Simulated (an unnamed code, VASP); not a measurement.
**Two plane-wave programs on C2N**

INCAR

```
SYSTEM = C2N
PREC = Accurate
ENCUT = 600
EDIFF = 1E-6
ISMEAR = 0
SIGMA = 0.1
LREAL = .FALSE.
LASPH = .TRUE.
NELM = 60
ALGO = Normal
ISIF = 3
LWAVE = .FALSE.
LCHARG = .FALSE.
GGA = PE
IBRION = 2
NSW = 100
EDIFFG = -0.01
```

Contents of KPOINTS:

```
Automatic mesh
0
G
  6 6 14
  0 0 0
```

File POSCAR:

```
C2N
1.0
    6.1876127497      0.0000000000      0.0000000000
   -3.0938063748      5.3586298300      0.0000000000
    0.0000000000      0.0000000000      2.4971314789
C N
4 2
Direct
    0.6666666667      0.3333333333      0.2500000000
    0.3333333333      0.6666666667      0.7500000000
    0.0000000000      0.0000000000      0.0000000000
    0.0000000000      0.0000000000      0.5000000000
    0.6666666667      0.3333333333      0.7500000000
    0.3333333333      0.6666666667      0.2500000000
```

Input for the unnamed code:

```yaml
crystal:
  lattice:
    - [6.1876127497, 0.0, 0.0]
    - [-3.0938063748, 5.35862983, 0.0]
    - [0.0, 0.0, 2.4971314789]
  atoms:
    - { symbol: C, position: [0.6666666667, 0.3333333333, 0.25] }
    - { symbol: C, position: [0.3333333333, 0.6666666667, 0.75] }
    - { symbol: C, position: [0.0, 0.0, 0.0] }
    - { symbol: C, position: [0.0, 0.0, 0.5] }
    - { symbol: "N", position: [0.6666666667, 0.3333333333, 0.75] }
    - { symbol: "N", position: [0.3333333333, 0.6666666667, 0.25] }
basis:
  ecutwfc: 420
kpoints:
  mp_grid: { grid: [6, 6, 14] }
hamiltonian:
  xc: pbe
scf:
  occupations: { method: gaussian, width: 0.1 }
output:
  forces: true
  stress: true
  eigenvalues: true
relax:
  adjacent_minimum: "off"
  f_tol: 0.01
  max_steps: 80
  cell: { stress_tol: 0.05 }
```

Change from the starting cell: species swapped into the Pr2Tl type (P6_3/mmc, No. 194).

Alike in both runs: task relaxation of cell and atoms; functional PBE; k mesh 6 × 6 × 14; occupations gaussian, width 0.1 eV; no spin polarisation.

|  | VASP | unnamed code |
| --- | --- | --- |
| version | VASP 6.6.1 | unnamed code |
| potentials or method | VASP PAW PBE potentials, release 64 (C, N), cutoff 600 eV | scalar-relativistic, plane waves, PAW |
| valence electrons in the cell | 26 | 26 |

|  | VASP | unnamed code | unnamed code less VASP |
| --- | --- | --- | --- |
| gap on the k mesh at the Fermi level, each at its own relaxed structure (eV) | none | none | - |
| relaxed volume (Å³/atom) | 15.47 | 15.86 | +0.393 |
| relaxed length of the cell vector where the two differ most in proportion (Å) | 6.555 | 6.638 | +0.0827 |

A gap of «none» marks a metal or a gap that the smearing closes.

Noted on VASP's run: the standard files for N, O and F lose accuracy on very short bonds; too few bands were computed for a metal, which may touch its energy and stress.

How long it took:

|  | unnamed code | VASP |
| --- | --- | --- |
| wall time | 149 s | not given |
| run on | 1 thread | 1 core |
| processor | Intel Xeon at 2.5 GHz (Skylake/Cascade Lake) | AMD EPYC 9R45 (Zen 5) |
| launch command | `dft run input.yaml --threads 1 --pin off --max-ram 2560MiB --backend cpu --events-out ev --progress --plain --runs-dir out` | `mpirun -np 1 vasp_std > vasp.out` |

Each run was timed once on a shared host, so it is rough. The unnamed code's time covers its whole relaxation, of 12 steps. The unnamed code was a development build. These times show the scale of the cost.

Refining the calculation:

There is a warning in the output of the VASP run above:

```
Your highest band is occupied at some k-points! Unless you are
performing a calculation for an insulator or semiconductor, without
unoccupied bands, you have included TOO FEW BANDS!! Please increase
the parameter NBANDS in file INCAR to ensure that the highest band
is unoccupied at all k-points. It is always recommended to include
a few unoccupied bands to accelerate the convergence of
molecular-dynamics runs (even for insulators or semiconductors),
since the presence of unoccupied bands improves wavefunction
prediction and helps to suppress 'band-crossings'.
```

With 17 bands the highest one wasn't always empty. A run without an empty band can't tell whether further states should be occupied, and if they should, its results are off.

So the calculation was run again with this line in the INCAR, and nothing else changed:

```
NBANDS = 24
```

The warning no longer appears.

|  | first run | second run |
| --- | --- | --- |
| energy per atom, σ → 0 (eV) | -7.9332 | -7.9374 |
| relaxed volume per atom (Å³) | 15.47 | 15.47 |
| relaxed length of the first cell vector (Å) | 6.555 | 6.556 |

With the change the energy per atom falls by 0.0042 eV. As far as this setting goes, the second run's values are the better ones. But the second run ends far from its input cell, whose plane waves it kept, so it should be relaxed again from there. The other settings and the input cell are as before, and weren't tested. The table's cell vectors are those of the input file, which needn't be the axes named or drawn above.

Both runs used VASP 6.6.1, the later one in a build with local bug fixes that don't change this comparison.
